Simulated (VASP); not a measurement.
Ru: phonons with PBE+D3(BJ)

Ru:

```
CELL_PARAMETERS angstrom
2.69975 0.00000 0.00000
-1.34988 2.33805 0.00000
0.00000 0.00000 4.26612
ATOMIC_POSITIONS crystal
Ru 0.33333 0.66667 0.25000
Ru 0.66667 0.33333 0.75000
```

```
Program                : VASP 6.6.1
Task                   : phonons
Functional             : PBE
Dispersion             : D3(BJ)
Potentials or basis    : VASP PAW PBE potentials, release 64 (Ru_pv)
Cutoff                 : 520 eV
k mesh                 : 18 × 18 × 10
Occupations            : fermi-dirac, width 0.15 eV
Spin                   : no spin polarisation
Dipole correction      : no
Further INCAR settings : ALGO = Fast; EDIFF = 1e-08; IBRION = 6; POTIM = 0.015; NSW = 1
```

- Highest phonon frequency at Γ: 266 cm⁻¹
- Dispersion energy per atom: -0.630 eV

Phonon frequencies in cm⁻¹ (negative: imaginary):
| q point | frequencies |
| --- | --- |
| (0.000, 0.000, 0.000) | 0 0 0 197 197 266 |

Wall time 9.9 min on 1 thread of Intel(R) Xeon(R) Platinum 8375C CPU @ 2.90GHz (Ice Lake), with other jobs on the host, peak memory 0.7 GiB.

Checking the settings:

The output of the VASP run above holds a warning:

```
Your highest band is occupied at some k-points! Unless you are
performing a calculation for an insulator or semiconductor, without
unoccupied bands, you have included TOO FEW BANDS!! Please increase
the parameter NBANDS in file INCAR to ensure that the highest band
is unoccupied at all k-points. It is always recommended to include
a few unoccupied bands to accelerate the convergence of
molecular-dynamics runs (even for insulators or semiconductors),
since the presence of unoccupied bands improves wavefunction
prediction and helps to suppress 'band-crossings'.
```

With 18 bands the highest one wasn't always empty. A run without an empty band can't tell whether further states should be occupied, and if they should, its results are off.

So the calculation was run again with this line in the INCAR, all else as before:

```
NBANDS = 26
```

The warning no longer appears.

|  | first run | second run |
| --- | --- | --- |
| highest mode of the calculated cell (cm⁻¹) | 266 | 266 |

Here the values hardly move, which could only be known by checking.

Both runs used VASP 6.6.1, the later one in a build with local bug fixes. The second took 7.8 min on one core of an Intel Xeon Platinum 8259CL, on a shared host.

The run was started with:

```sh
cat potpaw_PBE.64/Ru_pv/POTCAR > POTCAR
mpirun -np 1 vasp_std > vasp.out
```
